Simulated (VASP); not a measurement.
# VASP on Ce3B: levels and jobs varied, part 5 of 5

Aim: see what Ce3B gives as the level of theory, the job and the settings change. The cell is invented: it takes the structure of a Materials Project entry for Ce3Al (space group 221 there), with some of its atoms replaced by other elements, volume scaled by an estimate. It may not be a known or stable phase.

VASP 6.6.1, plane waves and PAW; the level of theory is named at each step.

So far, pressure (GPa): step 2 (relaxation of the start cell, PBE) 0.0209; step 3 (second relaxation, PBE) -0.0476; step 4 (reference run, PBE) -0.0427; step 5 (bands along the symmetry lines (PBE + D2), PBE with D2) -4.10.

The structure was built from a prototype and need not be the compound's stable phase.

**8. Relaxing cell and atoms (PW91, through ASE) with a changed input**

This step: PW91, spin-polarised from a ferromagnetic start; plane waves and PAW (Ce, B); invented cell (VASP 6.6.1).

Properties are meant for the cell that this level of theory prefers, so cell and atoms are relaxed first (ISIF = 3) until forces and stress are small; EDIFFG sets the threshold. PW91 is the forerunner of PBE and gives much the same. Some settings are moved from the usual, to see what they do.

The input, run.py:

```python
import numpy as np
from ase.calculators.vasp import Vasp
from ase.io import read

atoms = read('Ce3B.xyz')

calc = Vasp(
    pp='PBE',
    prec='Accurate',
    encut=400,
    ediff=1e-06,
    nelm=100,
    ismear=-1,
    sigma=0.02,
    lreal=False,
    algo='Normal',
    gga='91',
    ispin=2,
    lmaxmix=6,
    lorbit=11,
    lwave=False,
    lcharg=False,
    kpar=2,
    ibrion=2,
    nsw=60,
    isif=3,
    ediffg=-0.01,
    pp_version='64',
    setups={'Ce': '', 'B': ''},
    kpts=(5, 5, 5),
    gamma=True,
    txt='vasp.out',
    magmom=[1.0, 1.0, 1.0, 0.0],
)
atoms.calc = calc

print("energy (eV):", round(atoms.get_potential_energy(), 6))
print("Fermi level (eV):", round(calc.get_fermi_level(), 4))
print("forces (eV/A):")
print(np.round(atoms.get_forces(), 4))
print("stress (GPa, Voigt, tension positive):", np.round(atoms.get_stress() * 160.21766, 3))
print("magnetic moment (muB):", round(atoms.get_magnetic_moment(), 3))
print("cell (A, degrees):", np.round(atoms.cell.cellpar(), 4))
print("volume (A^3):", round(atoms.get_volume(), 4))
print("positions:")
print(np.round(atoms.get_scaled_positions(), 5))
```

The input, Ce3B.xyz:

```xyz
4
Lattice="4.3368100000 -0.0543320000 0.0186760000 -0.0543320000 4.4866030000 0.0424650000 0.0186760000 0.0424650000 4.2823880000" Properties=species:S:1:pos:R:3 pbc="T T T"
Ce     2.1412390000      2.2161355000      0.0305705000
Ce     2.1777430000     -0.0059335000      2.1505320000
Ce    -0.0178280000      2.2645340000      2.1624265000
B      0.0000000000      0.0000000000      0.0000000000
```

Potentials, in the order of the species: Ce and B (PBE family, release 64).

Started as:

```
export ASE_VASP_COMMAND="mpirun -np 2 vasp_std"
python run.py
```

What it wrote:

```text
energy (eV): -23.435322
Fermi level (eV): 9.2108
forces (eV/A):
[[-0. -0.  0.]
 [-0. -0.  0.]
 [ 0.  0.  0.]
 [-0.  0.  0.]]
stress (GPa, Voigt, tension positive): [ 0.775 -0.416  0.629  0.034  0.05   0.042]
magnetic moment (muB): 1.028
cell (A, degrees): [ 4.3218  4.506   4.2774 90.013  90.0064 89.9802]
volume (A^3): 83.2981
positions:
[[0.5 0.5 0. ]
 [0.5 0.  0.5]
 [0.  0.5 0.5]
 [0.  0.  0. ]]
```

Run time: 10 min. Hardware: 2 MPI ranks of AMD EPYC 7R43, shared host; peak memory 0.5 GiB.

The INCAR that ASE wrote:

```
ENCUT = 400.000000
SIGMA = 0.020000
EDIFF = 1.00e-06
EDIFFG = -1.00e-02
ALGO = Normal
GGA = 91
PREC = Accurate
IBRION = 2
ISIF = 3
ISMEAR = -1
ISPIN = 2
KPAR = 2
LMAXMIX = 6
LORBIT = 11
NELM = 100
NSW = 60
MAGMOM = 3*1.0000 1*0.0000
LCHARG = .FALSE.
LWAVE = .FALSE.
LREAL = .FALSE.
```

ASE turned this into the KPOINTS:

```
KPOINTS created by Atomic Simulation Environment
0
Gamma
5 5 5
0 0 0
```

vasp.out:

```text
[... set-up lines as in an earlier step ...]
 entering main loop
       N       E                     dE             d eps       ncg     rms          rms(c)
DAV:   1     0.402345804603E+03    0.40235E+03   -0.13458E+04  6300   0.162E+03
DAV:   2     0.410617861718E+02   -0.36128E+03   -0.35552E+03  9300   0.353E+02
DAV:   3    -0.204616298382E+02   -0.61523E+02   -0.60865E+02 10285   0.171E+02
DAV:   4    -0.248944139972E+02   -0.44328E+01   -0.43701E+01 12000   0.441E+01
[...]
DAV:  21    -0.234290802377E+02   -0.69775E-06   -0.15672E-05 10840   0.247E-02    0.176E-02
DAV:  22    -0.234290789854E+02    0.12524E-05   -0.45252E-06  7056   0.146E-02    0.107E-02
DAV:  23    -0.234290784313E+02    0.55406E-06   -0.24947E-06  6936   0.108E-02
   1 F= -.23429078E+02 E0= -.23421465E+02  d E =-.234291E+02  mag=     1.0009
[... from here on, the cycles between the ionic steps are left out ...]
   2 F= -.23439614E+02 E0= -.23432280E+02  d E =-.105353E-01  mag=     1.0326
   3 F= -.23442050E+02 E0= -.23434816E+02  d E =-.129720E-01  mag=     1.0483
   4 F= -.23442048E+02 E0= -.23434810E+02  d E =-.129694E-01  mag=     1.0478
   5 F= -.23442411E+02 E0= -.23435244E+02  d E =-.363519E-03  mag=     1.0246
   6 F= -.23442435E+02 E0= -.23435254E+02  d E =-.387195E-03  mag=     1.0296
   7 F= -.23442432E+02 E0= -.23435247E+02  d E =-.384271E-03  mag=     1.0313
   8 F= -.23442425E+02 E0= -.23435236E+02  d E =-.376720E-03  mag=     1.0328
[...]
hard stop encountered!  aborting job ...
[...]
soft stop encountered!  aborting job ...
   9 F= -.23442494E+02 E0= -.23435322E+02  d E =-.143436E-01  mag=     1.0273
 deleting file STOPCAR
```

The run was stopped at its time limit, by a STOPCAR file.

By then 8 ionic steps had been finished.

**9. Density of states (RPBE + D3(BJ) + SOC) with a changed input**

This step: RPBE with D3(BJ), spin-orbit coupling, spin-polarised from a ferrimagnetic start; plane waves and PAW (Ce, B); invented cell (VASP 6.6.1).

Here the states are counted by energy and projected on the atoms. The mesh is finer than in the run before. RPBE by itself binds more weakly than PBE and expands cells. D3 with Becke-Johnson damping keeps a finite attraction at short range. Spin-orbit coupling needs spinors and the noncollinear program, where each band holds one electron. Some settings are moved from the usual, to see what they do.

The input, INCAR:

```
SYSTEM = Ce3B
PREC = Accurate
ENCUT = 420
EDIFF = 1E-06
NELM = 100
ISMEAR = -5
SIGMA = 0.2
LREAL = .FALSE.
ALGO = Normal
GGA = RP
IVDW = 12
LNONCOLLINEAR = .TRUE.
MAGMOM = 0 0 1 -0 -0 -1 0 0 1 0 0 0
NBANDS = 50
GGA_COMPAT = .FALSE.
LASPH = .TRUE.
LSORBIT = .TRUE.
LORBMOM = .TRUE.
ISYM = -1
LMAXMIX = 6
LORBIT = 11
LWAVE = .FALSE.
LCHARG = .FALSE.
KPAR = 2
NEDOS = 2001
```

The input, POSCAR:

```
Ce3B
1.0
    4.3673661331      0.0000000000      0.0000000000
    0.0000000000      4.3673661331      0.0000000000
    0.0000000000      0.0000000000      4.3673661331
Ce B
3 1
Direct
    0.5000000000      0.5000000000      0.0000000000
    0.5000000000      0.0000000000      0.5000000000
    0.0000000000      0.5000000000      0.5000000000
    0.0000000000      0.0000000000      0.0000000000
```

The input, KPOINTS:

```
Automatic mesh
0
Gamma
8 8 8
0 0 0
```

Started as:

```
mpirun -np 2 vasp_ncl
```

What it wrote:

```text
[banner, memory and clock lines left out]
running    2 mpi-ranks, on    1 nodes
[...]
[... a notice as in an earlier step ...]

 LDA part: xc-table for (Slater+PW92), standard interpolation
 POSCAR, INCAR and KPOINTS ok, starting setup
[...]
entering main loop
       N       E                     dE             d eps       ncg     rms          rms(c)
DAV:   1     0.456671751057E+03    0.45667E+03   -0.12943E+04 51200   0.167E+03
DAV:   2     0.819360303498E+02   -0.37474E+03   -0.36198E+03 72376   0.387E+02
DAV:   3    -0.143627173216E+02   -0.96299E+02   -0.94749E+02 80136   0.226E+02
DAV:   4    -0.232312122027E+02   -0.88685E+01   -0.82951E+01 91072   0.646E+01
DAV:   5    -0.243426967765E+02   -0.11115E+01   -0.10612E+01 97520   0.210E+01    0.231E+01
 hard stop encountered!  aborting job ...
 [... a notice as in an earlier step ...]

 soft stop encountered!  aborting job ...
```

The job ended after 11 min (2 MPI ranks).

The run was stopped at its time limit, by a STOPCAR file.

**10. Summary of results**

| Item | Value |
| --- | --- |
| relaxed volume (PBE, 5×5×5 mesh, ferromagnetic start) | 20.83 Å³/atom |
| relaxed conventional cell a, b, c (PBE, 5×5×5 mesh, ferromagnetic start) | 4.367, 4.367, 4.367 Å |
| space group after relaxing, within 0.02 Å (held by the run) (PBE, 5×5×5 mesh, ferromagnetic start) | Pm-3m (No. 221) |
| pressure (PBE, 5×5×5 mesh, ferromagnetic start) | -0.0427 GPa |
| moment of the cell (PBE, 5×5×5 mesh, ferromagnetic start) | 0.930 μB |
| largest site moment (PBE, 5×5×5 mesh, ferromagnetic start) | 0.279 μB on Ce1 |
| band gap (PBE + D2, 5×5×5 mesh, ferromagnetic start) | none, a metal |

What this shows: Total energies from different functionals or data sets have different zeros and can't be compared. Not obtained: density of states (LAK), because the run hit its time limit. Not obtained: density of states (RPBE + D3(BJ) + SOC) with a changed input, because the run hit its time limit. Not obtained: the relaxation with PW91, because the run hit its time limit. Relaxation of the start cell: The cell shrank by 13.0 % in volume. Relaxation of the start cell: Of the spin moment in the PAW sphere by atom, the largest in size is 0.282 μB, on Ce1. Bands along the symmetry lines (PBE + D2): Of the spin moment in the PAW sphere by atom, the largest in size is 0.236 μB, on Ce1. Bands along the symmetry lines (PBE + D2), spin up: Of the bands kept, 3 cross the Fermi level on this path. Bands along the symmetry lines (PBE + D2), spin down: Of the bands kept, 5 cross the Fermi level on this path. Spin-orbit coupling is left out of the runs that finished, and with elements this heavy it would split and shift bands near the Fermi level. The k-sampling is coarse for a metal, so the Fermi level, moments, pressures and the shape of the cell carry errors. Only the typed magnetic starts were tried, so the magnetic ground state may differ and with it the other results. No search among competing phases was made. All values are for a static lattice at zero temperature.

**Correction: LASPH was left off**

The main run discussed here is shown in an earlier part, not in this one.

The input of the cell relaxation of Ce3B at PBE with 23.94 Å³ of cell an atom doesn't set LASPH, which is off by default. Inside the PAW spheres, exchange and correlation then miss part of what the density's non-spherical shape contributes. That usually matters most for d and f shells, such as those of Ce, and VASP doesn't warn of it.

The rerun turns LASPH on. Its thresholds are tighter too, and the first input is also run with tightened thresholds, to tell their effect from the setting's. Changes to INCAR:

```diff
-EDIFF = 1E-06
+EDIFF = 1E-08
-NELM = 100
+NELM = 300
-NSW = 60
+NSW = 200
-EDIFFG = -0.01
+EDIFFG = -0.0035
+LASPH = .TRUE.
```

The runs side by side:

| run | LASPH | volume (Å³/atom) | lattice constant a (Å) | largest atomic moment (μB) | wall time |
| --- | --- | --- | --- | --- | --- |
| first run | off | 20.826 | 4.367 | 0.282 | 2.6 min |
| tighter thresholds | off | 20.835 | 4.368 | 0.283 | 1.8 min |
| rerun | on | 20.877 | 4.371 | 0.387 | 2.7 min |

The first run was on 2 MPI ranks of AMD EPYC 7R43 (Zen 3), shared host. The new runs used another build of VASP 6.6.1, on 2 MPI ranks of AMD EPYC (Zen 3) in a virtual machine, shared host.

The same test was made on these other runs of the study:

| run | quantity | first | rerun | wall time, on various hosts |
| --- | --- | --- | --- | --- |
| PBE cell relaxation, first cell vector 4.367 Å, with tighter thresholds too in the rerun | volume (Å³/atom) | 20.826 | 20.864 | 74 s (2 ranks) → 60 s (2 ranks) |
|  | largest atomic moment (μB) | 0.279 | 0.382 |  |
| PBE run, first cell vector 4.367 Å, with tighter thresholds too in the rerun | pressure (GPa) | -0.04 | 0.10 | 77 s (2 ranks) → 38 s (2 ranks) |
|  | largest atomic moment (μB) | 0.279 | 0.377 |  |
| PBE with D2 band run, first cell vector 4.367 Å, with tighter thresholds too in the rerun | pressure (GPa) | -4.10 | -3.98 | 6.2 min (2 ranks) → 3.1 min (2 ranks) |
|  | largest atomic moment (μB) | 0.236 | 0.299 |  |

The largest atomic moment goes from 0.282 to 0.387 μB (+37.2 %). The rerun also ends with another magnetic moment than the first run. An open f shell has many self-consistent states close together, and a small change of settings can tip a run from one into another. So part of these changes can be a change of state, and no run here is shown to hold the lowest.

[Lines on the potential files, build, host, timing and source positions are cut from VASP's logs without a mark.]

[Logs are printed without paths, hosts, clocks, repeated set-up lines and the standing remarks that a program may print on its own settings, such as how far it seeks lower states.]

[Hosts, paths, dates, database ids (printed as entryN), source tags and the programs' standing remarks are cut or masked in the printed files.]

[In band tables of VASP the shares of atoms and orbitals are scaled to a sum of 1 inside the atoms' spheres.]
